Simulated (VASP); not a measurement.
# PbS (R3m) in VASP: G0W0 quasiparticle levels with PBE

Aim: the G0W0 quasiparticle levels of PbS with PBE.

Everything below comes from runs of VASP 6.6.1. Logs are shortened: lines on timing, memory, paths and dates and some standing lists are left out, and cuts for length are marked.

## (1) The cell of the first run

The structure is trigonal, space group R3m (No. 160). The conventional cell has a = 4.201 Å, b = 4.201 Å, c = 10.291 Å, α = 90.00°, β = 90.00°, γ = 120.00°. Pb (site symmetry 3m) has 6 S at 2.97 Å within 3.9 Å. Within 3.9 Å of S (site symmetry 3m) lie 6 Pb at 2.97 Å.

## (2) G0W0 quasiparticle levels, PBE

POSCAR reads:

```
PbS
1.0
    2.1005109573      1.2127305666      3.4301898177
   -2.1005109573      1.2127305666      3.4301898177
    0.0000000000     -2.4254611333      3.4301898176
Pb S
1 1
Direct
    0.9781436759      0.9781436759      0.9781436759
    0.4774576541      0.4774576541      0.4774576541
```

INCAR.step1 reads:

```
SYSTEM = PbS
ALGO     = Normal         ! electronic algorithm
EDIFF    = 1E-8           ! SCF threshold, eV
ENCUT    = 500            ! plane-wave cutoff, eV
GGA      = PE             ! functional
ISMEAR   = 0              ! smearing method
LASPH    = .True.         ! aspherical terms in the spheres
LCHARG   = .False.        ! write CHGCAR
LREAL    = .False.        ! projectors in reciprocal space
LWAVE    = .True.         ! write WAVECAR
NELM     = 60             ! most SCF steps
PREC     = Accurate       ! precision mode
SIGMA    = 0.01           ! smearing width, eV
```

INCAR.step2 reads:

```
SYSTEM = PbS
ALGO     = Exact          ! electronic algorithm
EDIFF    = 1E-8           ! SCF threshold, eV
ENCUT    = 500            ! plane-wave cutoff, eV
GGA      = PE             ! functional
ISMEAR   = 0              ! smearing method
ISTART   = 1            
LASPH    = .True.         ! aspherical terms in the spheres
LCHARG   = .False.        ! write CHGCAR
LOPTICS  = .True.         ! frequency-dependent dielectric function
LREAL    = .False.        ! projectors in reciprocal space
LWAVE    = .True.         ! write WAVECAR
NBANDS   = 161            ! bands
NELM     = 1              ! most SCF steps
PREC     = Accurate       ! precision mode
SIGMA    = 0.01           ! smearing width, eV
```

INCAR.step3 reads:

```
SYSTEM = PbS
ALGO     = EVGW0          ! electronic algorithm
EDIFF    = 1E-8           ! SCF threshold, eV
ENCUT    = 500            ! plane-wave cutoff, eV
ENCUTGW  = 100.0          ! cutoff of the response function
GGA      = PE             ! functional
ISMEAR   = 0              ! smearing method
ISTART   = 1            
LASPH    = .True.         ! aspherical terms in the spheres
LCHARG   = .False.        ! write CHGCAR
LREAL    = .False.        ! projectors in reciprocal space
LWAVE    = .False.        ! write WAVECAR
NBANDS   = 161            ! bands
NBANDSGW = 19           
NELMGW   = 1            
NOMEGA   = 48             ! frequency points
PREC     = Accurate       ! precision mode
PRECFOCK = Fast         
SIGMA    = 0.01           ! smearing width, eV
```

KPOINTS reads:

```
k-points
0
Gamma
  4 4 4
  0 0 0
```

Potentials or basis: VASP PAW PBE potentials, release 64 (Pb_d_GW, S_GW).

Run with:

```console
$ cat potpaw_PBE.64/Pb_d_GW/POTCAR potpaw_PBE.64/S_GW/POTCAR > POTCAR
$ cp INCAR.step1 INCAR
$ mpirun -np 1 vasp_std > vasp.out
$ cp INCAR.step2 INCAR
$ mpirun -np 1 vasp_std > vasp.out
$ cp INCAR.step3 INCAR
$ mpirun -np 1 vasp_std > vasp.out
```

OUTCAR:

```text
SYSTEM = PbS
   EDIFF = 1E-8
   ENCUT = 500
   ENCUTGW = 100.0
   GGA = PE
   ISMEAR = 0
   ISTART = 1
   LASPH = .True.
   LREAL = .False.
   NELMGW = 1
   PREC = Accurate
   PRECFOCK = Fast

 ion  position               nearest neighbor table
   1  0.978  0.978  0.978-
   2  0.477  0.477  0.477-

  LATTYP: Found a trigonal (rhomboedric) cell.
 ALAT       =     4.2010788965
 COS(alpha) =     0.5000135635

  Lattice vectors:

 A1 = (   2.1005109573,   1.2127305666,   3.4301898177)
 A2 = (  -2.1005109573,   1.2127305666,   3.4301898177)
 A3 = (   0.0000000000,  -2.4254611333,   3.4301898176)

Analysis of symmetry for initial positions (statically):
=====================================================================
 Subroutine PRICEL returns:
 Original cell was already a primitive cell.

 Routine SETGRP: Setting up the symmetry group for a
 trigonal (rhombohedral) supercell.

 Subroutine GETGRP returns: Found  6 space group operations
 (whereof  6 operations were pure point group operations)
 out of a pool of 12 trial point group operations.

The static configuration has the point symmetry C_3v.

Analysis of symmetry for dynamics (positions and initial velocities):
=====================================================================
 Subroutine PRICEL returns:
 Original cell was already a primitive cell.

 Routine SETGRP: Setting up the symmetry group for a
 trigonal (rhombohedral) supercell.

 Subroutine GETGRP returns: Found  6 space group operations
 (whereof  6 operations were pure point group operations)
 out of a pool of 12 trial point group operations.

The dynamic configuration has the point symmetry C_3v.

 Subroutine INISYM returns: Found  6 space group operations
 (whereof  6 operations are pure point group operations),
 and found     1 'primitive' translations

----------------------------------------------------------------------------------------

                                     Primitive cell

  volume of cell :      52.4274

  direct lattice vectors                    reciprocal lattice vectors
     2.100510957  1.212730567  3.430189818     0.238037321  0.137430911  0.097176352
    -2.100510957  1.212730567  3.430189818    -0.238037321  0.137430911  0.097176352
     0.000000000 -2.425461133  3.430189818     0.000000000 -0.274861822  0.097176352

  length of vectors
     4.201078896  4.201078896  4.201078896     0.291534328  0.291534328  0.291534328

  position of ions in fractional coordinates (direct lattice)
     0.978143676  0.978143676  0.978143676
     0.477457654  0.477457654  0.477457654

  ion indices of the primitive-cell ions
   primitive index   ion index
                 1           1
                 2           2

----------------------------------------------------------------------------------------

 KPOINTS: k-points

Automatic generation of k-mesh.
 Grid dimensions read from file:
 generate k-points for:    4    4    4

 Generating k-lattice:

  Cartesian coordinates                     Fractional coordinates (reciprocal lattice)
     0.059509330  0.034357728  0.024294088     0.250000000  0.000000000  0.000000000
    -0.059509330  0.034357728  0.024294088     0.000000000  0.250000000  0.000000000
     0.000000000 -0.068715456  0.024294088     0.000000000  0.000000000  0.250000000

  Length of vectors
     0.072883582  0.072883582  0.072883582

  Shift w.r.t. Gamma in fractional coordinates (k-lattice)
     0.000000000  0.000000000  0.000000000

 Subroutine IBZKPT returns following result:
 ===========================================

 Found     13 irreducible k-points:

 Following reciprocal coordinates:
            Coordinates               Weight
  0.000000  0.000000  0.000000      1.000000
  0.250000  0.000000 -0.000000      6.000000
  0.250000  0.250000  0.250000      2.000000
  0.500000  0.000000 -0.000000      3.000000
  0.500000  0.500000  0.500000      1.000000
  0.250000  0.250000 -0.000000      6.000000
  0.500000  0.250000 -0.000000     12.000000
  0.250000  0.250000 -0.250000      6.000000
  0.500000  0.250000  0.500000      6.000000
 -0.250000  0.250000  0.000000      6.000000
  0.250000  0.250000  0.500000      6.000000
  0.500000  0.500000 -0.000000      3.000000
 -0.250000  0.500000  0.250000      6.000000
   k-points           NKPTS =     13   k-points in BZ     NKDIM =     64   number of bands    NBANDS=    161
   number of dos      NEDOS =    301   number of ions     NIONS =      2
   total plane-waves  NPLWV =  32768
   dimension x,y,z NGX =    32 NGY =   32 NGZ =   32
   dimension x,y,z NGXF=    64 NGYF=   64 NGZF=   64
   ions per type =               1   1
   NGX,Y,Z   is equivalent  to a cutoff of  12.66, 12.66, 12.66 a.u.
   NGXF,Y,Z  is equivalent  to a cutoff of  25.33, 25.33, 25.33 a.u.
 SYSTEM =  PbS
   PREC   = accura    normal or accurate (medium, high low for compatibility)
   ISTART =      1    job   : 0-new  1-cont  2-samecut
   ICHARG =      0    charge: 1-file 2-atom 10-const
   ISPIN  =      1    spin polarized calculation?
   LNONCOLLINEAR =      F non collinear calculations
   LSORBIT =      F    spin-orbit coupling
   LASPH  =      T    aspherical Exc in radial PAW
   ENCUT  =  500.0 eV  36.75 Ry    6.06 a.u.   7.66  7.66  7.66*2*pi/ulx,y,z
   NELM   =     60;   NELMIN=  2; NELMDL=  0     # of ELM steps
   EDIFF  = 0.1E-07   stopping-criterion for ELM
   LREAL  =      F    real-space projection
   EDIFFG = 0.1E-06   stopping-criterion for IOM
   NSW    =      0    number of steps for IOM
   IBRION =     -1    ionic relax: 0-MD 1-quasi-New 2-CG
   NFREE  =      0    steps in history (QN), initial steepest desc. (CG)
   ISIF   =      0    stress and relaxation
   ISYM   =      3    0-nonsym 1-usesym 2-fastsym
   POTIM  = 0.5000    time-step for ionic-motion
   TEBEG  =    0.0;   TEEND  =   0.0 temperature during run
   PSTRESS=    0.0 pullay stress
   NELECT =      22.0000    total number of electrons
   NUPDOWN=      -1.0000    fix difference up-down
   EMIN   =  10.00;   EMAX   =-10.00  energy-range for DOS
   EFERMI =   0.00;   METHOD = LEGACY
   ISMEAR =     0;   SIGMA  =   0.01  broadening in eV -4-tet -1-fermi 0-gaus
   EFERMI_NEDOS =   21; number of points for ismear=-14 and -15
   IALGO  =     38    algorithm
   IMIX   =      4    mixing-type and parameters
     AMIX     =   0.40;   BMIX     =  1.00
     AMIX_MAG =   1.60;   BMIX_MAG =  1.00
  volume/ion in A,a.u.               =      26.21       176.90
  Fermi-wavevector in a.u.,A,eV,Ry     =   1.225640  2.316123 20.438573  1.502193
  Thomas-Fermi vector in A             =   2.360670
   LORBIT       =      0    0 simple, 1 ext, 2 COOP (PROOUT), +10 PAW based schemes
   GGA     = PE    functional components
   LHFCALC =     T    Hartree Fock is set to
   PRECFOCK=fast      Normal, Fast or Accurate (Low or Medium for compatibility)
   ENCUT4O =  -1.0   cutoff for four orbital integrals eV
   NKREDX  =     1    reduce k-point grid by
   NKREDY  =     1    reduce k-point grid by
   NKREDZ  =     1    reduce k-point grid by
   AEXX    =    1.0000 exact exchange contribution
   HFSCREEN=    0.0000 screening length (either q_TF or 0.3 A-1)
   HFSCREENC=   0.0000 screening length for correlation (either q_TF or 0.3 A-1)
   ENCUTFOCK=  -1.0 apply spherical cutoff to Coloumb kernel
   IVDW    =     0    specifies the selected vdW correction
   LEPSILON=     F    determine dielectric tensor
   LRPA    =     F    only Hartree local field effects (RPA)
   LRPAFORCE           =     F    calculate RPA forces
   ENCUTGW             = 100.0    cutoff for response function in eV
   ENCUTGWSOFT         =  80.0    soft cutoff for Coulomb kernel in GW response function in eV
   ENCUTLF             =  -1.0    cutoff for local field effects
   NELMGW              =     1    number of iterations in solving QP/BSE equation
   NELMHF              =     1    number of iterations in the inner HF iteration
   NKREDLFX            =     1    NKREDLFY  =   1   NKREDLFZ  =   1
 non-spin polarized calculation
 Gauss-broadening in eV      SIGMA  =   0.01
  energy-cutoff  :      500.00
  volume of cell :       52.43
 maximum number of plane-waves:      1363
 NGX is ok and might be reduce to    32
  NGX = 18; NGY = 18; NGZ = 18
   NGX = 15   NGY = 15   NGZ = 15
 maximum number of plane-waves:       125
 NGX is ok and might be reduce to    14

 QP shifts <psi_nk| G(iteration)W_0 |psi_nk>: iteration 1
 for sc-GW calculations column KS-energies equals QP-energies in previous step
 and V_xc(KS)=  KS-energies - (<T + V_ion + V_H > + <T+V_H+V_ion>^1  + <V_x>^1)

 k-point   1 :       0.0000    0.0000    0.0000
  band No.  KS-energies  QP-energies   sigma(KS)   V_xc(KS)     V^pw_x(r,r')   Z            occupation Imag(sigma)

      1    -135.7151    -162.9057     -29.1807       5.4437     -36.1687       0.7853       2.0000       1.3580
      2     -13.0470     -21.8804     -20.8210      -9.8452     -25.2243       0.8048       2.0000       1.0662
      3     -13.0470     -21.8804     -20.8210      -9.8452     -25.2243       0.8048       2.0000       1.0662
      4     -13.0470     -21.8804     -20.8210      -9.8452     -25.2243       0.8048       2.0000       1.0662
      5     -13.0304     -21.8676     -20.8707      -9.8850     -25.3349       0.8044       2.0000       1.0902
      6     -13.0304     -21.8676     -20.8707      -9.8850     -25.3349       0.8044       2.0000       1.0902
[... 11 lines left out ...]
     18      12.3913      12.6517      -6.1924      -6.4999      -1.7517       0.8465       0.0000      -0.9087
     19      12.7898      13.2657      -9.5024     -10.0723      -5.1602       0.8350       0.0000      -0.8888

 k-point   2 :       0.2500    0.0000   -0.0000
  band No.  KS-energies  QP-energies   sigma(KS)   V_xc(KS)     V^pw_x(r,r')   Z            occupation Imag(sigma)

      1    -135.7150    -162.9156     -29.1805       5.4448     -36.1687       0.7856       2.0000       1.3579
      2     -13.0499     -21.8829     -20.8383      -9.8708     -25.2862       0.8054       2.0000       1.0918
      3     -13.0499     -21.8829     -20.8383      -9.8708     -25.2862       0.8054       2.0000       1.0918
      4     -13.0449     -21.8803     -20.8186      -9.8446     -25.2233       0.8051       2.0000       1.0686
      5     -13.0200     -21.8724     -20.8681      -9.8663     -25.2940       0.8046       2.0000       1.0740
      6     -13.0200     -21.8724     -20.8681      -9.8663     -25.2940       0.8046       2.0000       1.0740
[... 11 lines left out ...]
     18      15.5857      16.0226      -7.7021      -8.2143      -2.9606       0.8529       0.0000      -1.1564
     19      15.7924      16.5109      -9.6547     -10.5046      -4.6927       0.8454       0.0000      -1.2602
[... 211 lines left out ...]
      1    -135.7149    -162.9215     -29.1803       5.4450     -36.1686       0.7857       2.0000       1.3579
      2     -13.1839     -21.6737     -20.5330      -9.9839     -25.1694       0.8048       2.0000       1.2343
      3     -13.0722     -21.8833     -20.7785      -9.8350     -25.1850       0.8052       2.0000       1.0724
      4     -13.0048     -21.8642     -20.9038      -9.8906     -25.3667       0.8044       2.0000       1.0881
      5     -12.9866     -21.8660     -20.9007      -9.8603     -25.3006       0.8043       2.0000       1.0583
      6     -12.9866     -21.8660     -20.9007      -9.8603     -25.3006       0.8043       2.0000       1.0583
[... 11 lines left out ...]
     18      15.8286      16.9350      -9.3074     -10.6342      -4.2153       0.8338       0.0000      -1.2302
     19      16.1427      16.6140      -8.8367      -9.3894      -4.0128       0.8527       0.0000      -1.1642

 k-point  13 :      -0.2500    0.5000    0.2500
  band No.  KS-energies  QP-energies   sigma(KS)   V_xc(KS)     V^pw_x(r,r')   Z            occupation Imag(sigma)

      1    -135.7150    -162.9154     -29.1803       5.4447     -36.1687       0.7856       2.0000       1.3578
      2     -13.1399     -21.7203     -20.6219      -9.9623     -25.2171       0.8049       2.0000       1.1988
      3     -13.0301     -21.8755     -20.8505      -9.8622     -25.2775       0.8050       2.0000       1.0788
      4     -13.0301     -21.8755     -20.8505      -9.8622     -25.2775       0.8050       2.0000       1.0788
      5     -13.0301     -21.8755     -20.8505      -9.8622     -25.2775       0.8050       2.0000       1.0788
      6     -12.9866     -21.8655     -20.9008      -9.8603     -25.3007       0.8042       2.0000       1.0583
[... 11 lines left out ...]
     18      15.8169      16.9430      -9.2908     -10.6417      -4.2018       0.8336       0.0000      -1.2243
     19      16.4615      17.3603     -10.0810     -11.1463      -5.0191       0.8436       0.0000      -1.2243
```

Run time: 12 min. Hardware: 1 thread of Intel Xeon Platinum 8488C (Sapphire Rapids), shared host; peak memory 0.76 GiB.

Results:

* Quasiparticle gap: 1.28 eV
* Least direct quasiparticle gap: 1.28 eV
* Band gap of the starting levels on the mesh: 0.38 eV
* Least direct gap of the starting levels on the mesh: 0.38 eV

Caveat: the k points lie up to 0.46 Å⁻¹ apart; screening cutoff and mesh are small and nothing is extrapolated, so the quasiparticle values aren't converged; spin-orbit coupling is left out, which moves the levels of the heavy elements.

A second look at the settings:

The output of the VASP run above holds a warning:

```
Automatic setting of frequency mesh for GW failed. Frequency mesh
properly not suitable for determining QP energies. Consider
increasing number of kpoints.
```

The frequency grid, with NOMEGA = 48 and OMEGAMAX left to VASP, is too coarse for a Kohn–Sham gap of 0.38 eV. The warning speaks of k-points, but it appears when OMEGAMAX/NOMEGA is more than about half the Kohn–Sham gap, and a denser frequency grid ends it on the same k mesh.

So the calculation was run again with these lines in the INCAR, and nothing else changed:

```
NOMEGA = 176
OMEGAMAX = 30
```

The warning no longer appears. A third run, with NOMEGA = 272, tests whether that is enough.

|  | first run | second run | third run |
| --- | --- | --- | --- |
| quasiparticle gap (eV) | 1.28 | 0.60 | 0.59 |

The coarse grid made the gap 0.68 eV wider than the second run's. Refining further moves it by only 0.01 eV, so about 0.59 eV is the value to keep from these settings. The k mesh, the bands and the response cutoff are unchanged, so this says nothing about their convergence.

All runs used VASP 6.6.1, the later ones in a build with local bug fixes that don't change this comparison. The second took 11 min on one core of an Intel Xeon Platinum 8375C, on a shared host.
